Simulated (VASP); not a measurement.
# VASP on Si3Sb2C: levels and jobs varied

How do the results for Si3Sb2C move with the method? The steps: relaxation of the start cell, reference run, relaxing cell and atoms (PBE, atoms displaced, through ASE) with a changed input, self-consistent run (revTPSS + D4), relaxing the atoms (BLYP + D4, atoms displaced, through ASE), field gradients at the nuclei (PBE + rVV10 + SOC, atoms displaced) and single point with fields (PBE + D3, atoms displaced). The cell is invented: it takes the structure of COD entry 4344350, LuSi2 (space group 191 there), with some of its atoms replaced by other elements, volume scaled by an estimate. It may not be a known or stable phase.

Main program and level: VASP 6.6.1; PBE; plane waves and PAW (Sb, Si, C), in the first sound run; inputs show where later runs differ.

The structure was built from a prototype and need not be the compound's stable phase.

## (1) The structure

Before any relaxation, the start is as follows. It takes space group P-6m2 (No. 187, hexagonal). Conventional cell: a = 3.946 Å, b = 3.946 Å, c = 8.524 Å, α = 90.00°, β = 90.00°, γ = 120.00°. Nearest to Sb lie 9 Si at 3.12 Å and 3 C at 3.12 Å. Nearest to Si lie 3 C at 2.28 Å and 6 Sb at 3.12 Å. Nearest to Si lie 3 Si at 2.28 Å and 6 Sb at 3.12 Å. Nearest to C lie 3 Si at 2.28 Å. It derives from LuSi2. It takes the structure of COD entry 4344350, LuSi2 (space group 191 there), with some of its atoms replaced by other elements, volume scaled by an estimate. Farther neighbours are not listed.

Coordinates:

```xyz
6
Lattice="3.9465 0.0000 0.0000 -1.9732 3.4178 0.0000 0.0000 0.0000 8.5244" Properties=species:S:1:pos:R:3 pbc="T T T"
Sb    0.0000    0.0000    2.1311
Sb    0.0000    0.0000    6.3933
Si    0.0000    2.2785    4.2622
Si    0.0000    2.2785    0.0000
Si    1.9732    1.1393    0.0000
C     1.9732    1.1393    4.2622
```

## (2) Relaxation of the start cell

Properties are meant for the cell that this level of theory prefers, so cell and atoms are relaxed first (ISIF = 3) until forces and stress are small; EDIFFG sets the threshold. PBE, the usual starting point, adds the gradient of the density.

INCAR

```
SYSTEM = Si3Sb2C
PREC = Accurate
ENCUT = 520
EDIFF = 1E-06
NELM = 100
ISMEAR = -1
SIGMA = 0.05
LREAL = .FALSE.
ALGO = Normal
GGA = PE
LORBIT = 11
LWAVE = .FALSE.
LCHARG = .FALSE.
KPAR = 2
IBRION = 2
NSW = 60
ISIF = 3
EDIFFG = -0.01
```

POSCAR

```
Si3Sb2C
1.0
    3.9464870000      0.0000000000      0.0000000000
   -1.9732430000      3.4177580000      0.0000000000
    0.0000000000      0.0000000000      8.5244110000
Sb Si C
2 3 1
Direct
    0.0000000000      0.0000000000      0.2500000000
    0.0000000000      0.0000000000      0.7500000000
    0.3333333300      0.6666666700      0.5000000000
    0.3333333300      0.6666666700      0.0000000000
    0.6666666700      0.3333333300      0.0000000000
    0.6666666700      0.3333333300      0.5000000000
```

KPOINTS

```
Automatic mesh
0
Gamma
6 6 3
0 0 0
```

Potentials, in the order of the species: Sb, Si and C (PBE family, release 64).

Run with:

```bash
mpirun -np 2 vasp_std
```

Output:

```text
[banner, memory and clock lines left out]
running    2 mpi-ranks, on    1 nodes
 distrk:  each k-point on    1 cores,    2 groups
 distr:  one band on    1 cores,    1 groups

 POSCAR found type information on POSCAR SbSiC
 POSCAR found :  3 types and       6 ions
 LDA part: xc-table for (Slater+PW92), standard interpolation
 POSCAR, INCAR and KPOINTS ok, starting setup
 FFT: planning ... GRIDC
 FFT: planning ... GRID_SOFT
 FFT: planning ... GRID
 WAVECAR not read
 entering main loop
       N       E                     dE             d eps       ncg     rms          rms(c)
DAV:   1     0.106691033120E+03    0.10669E+03   -0.10174E+04   476   0.128E+03
DAV:   2    -0.195426799923E+02   -0.12623E+03   -0.12468E+03   604   0.198E+02
DAV:   3    -0.285566233621E+02   -0.90139E+01   -0.88213E+01   661   0.529E+01
DAV:   4    -0.287694530646E+02   -0.21283E+00   -0.21069E+00   608   0.868E+00
DAV:   5    -0.287740532946E+02   -0.46002E-02   -0.45848E-02   643   0.122E+00    0.768E+00
DAV:   6    -0.277405490596E+02    0.10335E+01   -0.14007E+01   720   0.148E+01    0.488E+00
DAV:   7    -0.274825894150E+02    0.25796E+00   -0.30056E+00   670   0.753E+00    0.240E+00
DAV:   8    -0.274613492872E+02    0.21240E-01   -0.34749E-01   596   0.329E+00    0.137E+00
DAV:   9    -0.274555250852E+02    0.58242E-02   -0.27176E-02   588   0.102E+00    0.197E-01
DAV:  10    -0.274550080641E+02    0.51702E-03   -0.45749E-03   613   0.347E-01    0.121E-01
DAV:  11    -0.274550078110E+02    0.25311E-06   -0.62666E-04   565   0.143E-01    0.379E-02
DAV:  12    -0.274549998964E+02    0.79146E-05   -0.10677E-04   612   0.502E-02    0.118E-02
DAV:  13    -0.274549991225E+02    0.77390E-06   -0.11368E-05   610   0.195E-02    0.422E-03
DAV:  14    -0.274549989408E+02    0.18164E-06   -0.16466E-06   291   0.770E-03
   1 F= -.27454999E+02 E0= -.27439400E+02  d E =-.274550E+02
 curvature:   0.00 expect dE= 0.000E+00 dE for cont linesearch  0.000E+00
 trial: gam= 0.00000 g(F)=  0.155E-01 g(S)=  0.248E+00 ort = 0.000E+00 (trialstep = 0.100E+01)
 search vector abs. value=  0.264E+00
 bond charge predicted
       N       E                     dE             d eps       ncg     rms          rms(c)
DAV:   1    -0.276827473239E+02   -0.22775E+00   -0.56593E+00   539   0.139E+01    0.194E+00
DAV:   2    -0.276291962407E+02    0.53551E-01   -0.31448E-01   657   0.321E+00    0.951E-01
DAV:   3    -0.276125464863E+02    0.16650E-01   -0.10616E-01   710   0.165E+00    0.574E-01
DAV:   4    -0.276047757413E+02    0.77707E-02   -0.27597E-02   649   0.863E-01    0.178E-01
DAV:   5    -0.276044388581E+02    0.33688E-03   -0.43071E-03   523   0.385E-01    0.123E-01
DAV:   6    -0.276043820982E+02    0.56760E-04   -0.56783E-04   647   0.127E-01    0.752E-02
DAV:   7    -0.276043581891E+02    0.23909E-04   -0.10658E-04   682   0.585E-02    0.254E-02
DAV:   8    -0.276043555489E+02    0.26402E-05   -0.27664E-05   585   0.292E-02    0.932E-03
DAV:   9    -0.276043553140E+02    0.23495E-06   -0.11448E-06   288   0.712E-03
   2 F= -.27604355E+02 E0= -.27592006E+02  d E =-.149356E+00
[... from here on, the cycles between the ionic steps are left out ...]
   3 F= -.27604645E+02 E0= -.27592091E+02  d E =-.149646E+00
   4 F= -.27681223E+02 E0= -.27663086E+02  d E =-.765776E-01
   5 F= -.27841600E+02 E0= -.27830335E+02  d E =-.236954E+00
   6 F= -.27842119E+02 E0= -.27829974E+02  d E =-.237474E+00
   7 F= -.27834959E+02 E0= -.27822886E+02  d E =0.716090E-02
   8 F= -.27846733E+02 E0= -.27834601E+02  d E =-.461307E-02
   9 F= -.27846731E+02 E0= -.27834599E+02  d E =-.461188E-02
  10 F= -.27846890E+02 E0= -.27834676E+02  d E =-.158397E-03
  11 F= -.27847288E+02 E0= -.27834833E+02  d E =-.556358E-03
  12 F= -.27847839E+02 E0= -.27834918E+02  d E =-.110804E-02
  13 F= -.27848443E+02 E0= -.27834835E+02  d E =-.171182E-02
  14 F= -.27850774E+02 E0= -.27837577E+02  d E =-.404297E-02
  15 F= -.27858939E+02 E0= -.27848719E+02  d E =-.122074E-01
  16 F= -.27858996E+02 E0= -.27848786E+02  d E =-.574405E-04
  17 F= -.27859155E+02 E0= -.27848984E+02  d E =-.216369E-03
  18 F= -.27859417E+02 E0= -.27849318E+02  d E =-.478116E-03
  19 F= -.27859707E+02 E0= -.27849744E+02  d E =-.768456E-03
  20 F= -.27859733E+02 E0= -.27849820E+02  d E =-.794321E-03
  21 F= -.27859966E+02 E0= -.27850077E+02  d E =-.232550E-03
  22 F= -.27860514E+02 E0= -.27850685E+02  d E =-.781398E-03
 curvature:  -0.51 expect dE=-0.701E-03 dE for cont linesearch -0.251E-03
 ZBRENT: increasing intervall
 opt :   0.6642  next Energy=   -27.860970 (dE=-0.124E-02)
 bond charge predicted
       N       E                     dE             d eps       ncg     rms          rms(c)
DAV:   1    -0.278611461504E+02   -0.63113E-03   -0.31206E-02   509   0.980E-01    0.100E-01
DAV:   2    -0.278610319021E+02    0.11425E-03   -0.19484E-03   623   0.249E-01    0.528E-02
DAV:   3    -0.278609755768E+02    0.56325E-04   -0.17787E-04   621   0.686E-02    0.262E-02
DAV:   4    -0.278609567020E+02    0.18875E-04   -0.32185E-05   618   0.288E-02    0.718E-03
DAV:   5    -0.278609551516E+02    0.15503E-05   -0.49326E-06   524   0.119E-02    0.392E-03
DAV:   6    -0.278609548085E+02    0.34315E-06   -0.13962E-06   301   0.696E-03
  23 F= -.27860955E+02 E0= -.27851234E+02  d E =-.122171E-02
 curvature:  -0.93 expect dE=-0.217E-04 dE for cont linesearch -0.263E-06
 trial: gam=-0.00990 g(F)=  0.334E-05 g(S)=  0.201E-04 ort = 0.540E-04 (trialstep = 0.186E+00)
 search vector abs. value=  0.234E-04
 reached required accuracy - stopping structural energy minimisation
```

Wall time 8.3 min (2 MPI ranks of AMD EPYC 7R43, shared host); peak memory 0.4 GiB; 11 min of CPU time.

The logs omit lines about the potential files and the build; timing stands in the text.

Parts of OUTCAR (step 2):

```text
ion  position               nearest neighbor table
   1  0.000  0.000  0.250-   3 3.12   4 3.12   5 3.12   4 3.12   3 3.12   5 3.12   5 3.12   3 3.12
                             4 3.12
   2  0.000  0.000  0.750-   3 3.12   4 3.12   5 3.12   4 3.12   3 3.12   5 3.12   5 3.12   3 3.12
                             4 3.12
   3  0.333  0.667  0.500-   6 2.28   6 2.28   6 2.28   1 3.12   2 3.12   2 3.12   1 3.12   2 3.12
                             1 3.12
   4  0.333  0.667  0.000-   5 2.28   5 2.28   5 2.28   1 3.12   2 3.12   2 3.12   1 3.12   2 3.12
                             1 3.12
   5  0.667  0.333  0.000-   4 2.28   4 2.28   4 2.28   1 3.12   2 3.12   1 3.12   2 3.12   1 3.12
                             2 3.12
   6  0.667  0.333  0.500-   3 2.28   3 2.28   3 2.28

  LATTYP: Found a hexagonal cell.
 ALAT       =     3.9464870000
 C/A-ratio  =     2.1599997669

 Subroutine GETGRP returns: Found 12 space group operations
 (whereof 12 operations were pure point group operations)

The static configuration has the point symmetry D_3h.

 Found     14 irreducible k-points:

   k-points           NKPTS =     14   k-points in BZ     NKDIM =     14   number of bands    NBANDS=     17

   dimension x,y,z NGX =    30 NGY =   30 NGZ =   64
   dimension x,y,z NGXF=    60 NGYF=   60 NGZF=  128

   ENCUT  =  520.0 eV  38.22 Ry    6.18 a.u.   7.34  7.34 15.85*2*pi/ulx,y,z

   NELECT =      26.0000    total number of electrons

 k-points in reciprocal lattice and weights: Automatic mesh
   0.00000000  0.00000000  0.00000000       0.009
   0.16666667  0.00000000  0.00000000       0.056
   0.33333333  0.00000000  0.00000000       0.056
   0.50000000  0.00000000  0.00000000       0.028
   0.16666667  0.16666667  0.00000000       0.056
   0.33333333  0.16666667  0.00000000       0.111
   0.33333333  0.33333333  0.00000000       0.019
   0.00000000  0.00000000  0.33333333       0.019
   0.16666667  0.00000000  0.33333333       0.111
[...]
0.33333333  0.16666667  0.33333333       0.222
   0.33333333  0.33333333  0.33333333       0.037

 average (electrostatic) potential at core
       1 -85.5399       2 -85.5399       3 -83.0853       4 -82.0895       5 -82.0709
       6 -48.0333

 E-fermi :   7.7352

 k-point     1 :       0.0000    0.0000    0.0000
  band No.  band energies     occupation
    ...
      7       5.1305      2.00000
      8       5.4489      2.00000
      9       5.4489      2.00000
     10       6.0743      2.00000
     11       6.3369      2.00000
     12       8.5170      0.00000
     13       8.5170      0.00000
     14       8.5335      0.00000
     15      10.0457      0.00000
     16      10.1917      0.00000
    ...

 k-point     2 :       0.1667    0.0000    0.0000
  band No.  band energies     occupation
    ...
      8       4.6752      2.00000
      9       4.8071      2.00000
     10       6.0333      2.00000
     11       6.8792      2.00000
     12       7.6852      1.46219
     13       8.3372      0.00001
     14       8.6259      0.00000
     15       9.3915      0.00000
     16       9.4121      0.00000
     17      10.2979      0.00000

 k-point     3 :       0.3333    0.0000    0.0000
  band No.  band energies     occupation
    ...
      9       3.9330      2.00000
     10       4.1719      2.00000
     11       5.6920      2.00000
     12       6.8280      2.00000
     13       7.4837      1.98701
     14       8.3281      0.00001
     15       8.4072      0.00000
     16       8.5466      0.00000
     17       9.5651      0.00000

  Total        0.0124284      0.0124284     -0.0467966      0.0000000      0.0000000      0.0000000
  in kB        0.1702377      0.1702377     -0.6409926      0.0000000      0.0000000      0.0000000
  external PRESSURE =      -0.1001724 kB  Pullay stress =       0.0000000 kB

  energy-cutoff  :      520.00
  volume of cell :      116.97
      direct lattice vectors                 reciprocal lattice vectors
     3.664731957 -0.000000040  0.000000000     0.272871254  0.157542254  0.000000000
    -1.832365549  3.173750995 -0.000000000     0.000000003  0.315084582  0.000000000
    -0.000000000 -0.000000000 10.056722836    -0.000000000  0.000000000  0.099435971

 POSITION                                       TOTAL-FORCE (eV/Angst)
 -----------------------------------------------------------------------------------
     -0.00000     -0.00000      2.42739         0.000000      0.000000     -0.005882
     -0.00000     -0.00000      7.62933        -0.000000     -0.000000      0.005882
      0.00000      2.11583      5.02836        -0.000000      0.000000      0.000000
      0.00000      2.11583     -0.00000         0.000000      0.000000     -0.000000
      1.83237      1.05792     -0.00000         0.000000      0.000000      0.000000
      1.83237      1.05792      5.02836         0.000000     -0.000000      0.000000
 -----------------------------------------------------------------------------------
    total drift:                               -0.000000      0.000003     -0.000000

  FREE ENERGIE OF THE ION-ELECTRON SYSTEM (eV)
  ---------------------------------------------------
  free  energy   TOTEN  =       -27.8609548085 eV

  energy  without entropy=      -27.8415136036  energy(sigma->0) =      -27.85123421

 reached required accuracy - stopping structural energy minimisation

 total charge
# of ion       s       p       d       tot
------------------------------------------
    1        1.266   0.999   0.033   2.298
    2        1.266   0.999   0.033   2.298
    3        0.749   0.693   0.000   1.442
    4        0.808   0.983   0.000   1.792
    5        0.813   0.981   0.000   1.794
    6        0.908   1.273   0.000   2.181
--------------------------------------------------
tot          5.810   5.928   0.065  11.804

[... 3 further parts left out ...]
```

The k-mesh is coarse for a metal. The run keeps the 12 symmetry operations of its start, so it cannot find a distortion of lower symmetry.

The steps of the relaxation (22 of 23):

```csv
step,energy less that of the first step (eV),largest force (eV/Å),pressure (GPa),volume (Å³)
1,0.0000,0.4002,-3.27,114.98
2,-0.1494,0.3780,1.71,108.53
3,-0.1496,0.3748,1.97,108.25
4,-0.2262,0.2698,1.46,109.65
5,-0.3866,0.0383,0.99,113.44
6,-0.3871,0.0603,1.04,113.91
7,-0.3800,0.0148,-1.57,117.34
8,-0.3917,0.0309,-0.01,115.21
9,-0.3917,0.0313,0.00,115.19
10,-0.3919,0.0302,0.01,115.20
11,-0.3923,0.0263,0.01,115.23
13,-0.3934,0.0236,0.01,115.40
14,-0.3958,0.0494,0.09,115.63
15,-0.4039,0.0270,0.62,116.01
16,-0.4040,0.0257,0.62,116.03
17,-0.4042,0.0231,0.60,116.08
18,-0.4044,0.0176,0.56,116.19
19,-0.4047,0.0059,0.50,116.40
20,-0.4047,0.0012,0.48,116.48
21,-0.4050,0.0018,0.43,116.53
22,-0.4055,0.0032,0.28,116.67
23,-0.4060,0.0059,-0.01,116.97
```

```csv
cell as run,before,after,change
a (Å),3.946,3.665,-7.1 %
b (Å),3.946,3.665,-7.1 %
c (Å),8.524,10.057,+18.0 %
volume (Å³/atom),19.16,19.49,+1.7 %
```

The atoms that moved most (Å, as changes of fractional coordinates times the final cell):

```csv
atom,dx,dy,dz,length
Sb1,0.000,0.000,-0.087,0.087
Sb2,0.000,0.000,0.087,0.087
```

The relaxed structure:

```xyz
6
Lattice="3.6647 0.0000 0.0000 -1.8324 3.1738 0.0000 0.0000 0.0000 10.0567" Properties=species:S:1:pos:R:3 pbc="T T T"
Sb    0.0000    0.0000    2.4274
Sb    0.0000    0.0000    7.6293
Si    0.0000    2.1158    5.0284
Si    0.0000    2.1158    0.0000
Si    1.8324    1.0579    0.0000
C     1.8324    1.0579    5.0284
```

This step gave:

- electrons: 26
- bands: 17
- irreducible k-points: 14
- symmetry operations: 12
- free energy (TOTEN): -27.86 eV
- energy at zero smearing: -27.85 eV
- Fermi energy: 7.735 eV
- pressure: -0.01002 GPa
- metallic, judged on the points sampled: yes
- SCF cycles over all ionic steps: 150

It ends with a largest force of 0.006 eV/Å and a pressure of -0.01 GPa.

(Part 1 of 4 ends here.)

[Lines on the potential files, build, host, timing and source positions are cut from VASP's logs without a mark.]

[Logs are printed without paths, hosts, clocks, repeated set-up lines and the standing remarks that a program may print on its own settings, such as how far it seeks lower states.]

[Hosts, paths, dates, database ids (printed as entryN), source tags and the programs' standing remarks are cut or masked in the printed files.]

[In band tables of VASP the shares of atoms and orbitals are scaled to a sum of 1 inside the atoms' spheres.]
